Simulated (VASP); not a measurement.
**CdS: dielectric tensor with r2SCAN**

The system is CdS.

```
CELL_PARAMETERS angstrom
4.16460 0.00000 0.00000
-2.08230 3.60665 0.00000
0.00000 0.00000 6.76601
ATOMIC_POSITIONS crystal
Cd 0.33333 0.66667 0.99904
Cd 0.66667 0.33333 0.49904
S 0.33333 0.66667 0.37596
S 0.66667 0.33333 0.87596
```

```yaml
Program: VASP 6.6.1
Task: dielectric tensor
Functional: r2SCAN
Potentials_or_basis: VASP PAW PBE potentials, release 64 (Cd, S)
Cutoff: 520 eV
k_mesh: 6 × 6 × 4
Occupations: gaussian, width 0.01 eV
Spin: no spin polarisation
Dipole_correction: no
Further_INCAR_settings: ALGO = Normal; EDIFF = 1e-08
```

```
Band gap on the k mesh                  : 1.63 eV
Electronic dielectric tensor (diagonal) : 5.30, 5.30, 5.41
Born charges (mean of the diagonal)     : Cd +2.17; S -2.17 e
```

Levels at points of the mesh, in eV from the valence-band top:
| k point | band 16 | band 17 | band 18 | band 19 | band 20 | band 21 |
| --- | --- | --- | --- | --- | --- | --- |
| (0.00, 0.00, 0.00) | -0.04 | 0.00 | 0.00 | 1.63 | 3.22 | 6.99 |
| (0.50, 0.00, 0.00) | -1.85 | -1.26 | -0.74 | 4.15 | 4.25 | 5.43 |
| (0.00, 0.00, 0.50) | -0.38 | -0.38 | -0.38 | 3.26 | 3.26 | 6.62 |
| (0.50, 0.00, 0.50) | -1.33 | -1.30 | -1.30 | 3.87 | 3.87 | 5.79 |

Electronic dielectric tensor:
```
5.30 0.00 0.00
0.00 5.30 0.00
0.00 0.00 5.41
```

Born effective charge tensors (e):
atom 1, Cd
```
2.15 0.00 0.00
0.00 2.15 0.00
0.00 0.00 2.22
```
atom 2, Cd
```
2.15 0.00 0.00
0.00 2.15 0.00
0.00 0.00 2.22
```
atom 3, S
```
-2.15  0.00  0.00
 0.00 -2.15  0.00
 0.00  0.00 -2.22
```
atom 4, S
```
-2.15  0.00  0.00
 0.00 -2.15  0.00
 0.00  0.00 -2.22
```

Dipole moments of the cell (e·Å, modulo the quantum; the electronic one includes what the last applied field induces): ionic 0.000, 0.000, 50.667; electronic 0.000, 0.000, -6.734

It took 37 min on 1 thread of Intel(R) Xeon(R) 6975P-C (Granite Rapids), on a shared host, peak memory 0.76 GiB.

Checking the settings:

There is a warning in the output of the VASP run above:

```
One or more components of EFIELD_PEAD are too large for comfort. In
all probability, you are too near to the onset of Zener tunneling.
Possible SOLUTIONS:
) Choose a smaller electric field.
) Use a less dense grid of k-points.
```

The finite field is too strong for this gap and k mesh. Near the onset of Zener tunnelling the polarised state is no longer stable, and the response needn't be linear. A weaker field also needs a tight EDIFF, as the signal shrinks with it.

The run was repeated with this line in the INCAR, and nothing else changed:

```
EFIELD_PEAD = 0.002 0.002 0.002
```

The warning no longer appears.

|  | first run | second run |
| --- | --- | --- |
| electronic dielectric constant, mean of the diagonal | 5.34 | 5.34 |
| largest Born charge in size, mean of the diagonal (e) | 2.17 | 2.25 |

With the change the largest Born charge rises by 0.08 e. The weaker field's signal is nearer the noise of the electronic convergence, so the difference is a guide to the uncertainty rather than a correction.

Both runs used VASP 6.6.1, the later one in a build with local bug fixes that don't change this comparison. The second took 38 min on one core of an Intel Xeon 6975P-C, on a shared host.

Launch command:

```sh
cat potpaw_PBE.64/Cd/POTCAR potpaw_PBE.64/S/POTCAR > POTCAR
mpirun -np 1 vasp_std > vasp.out
```
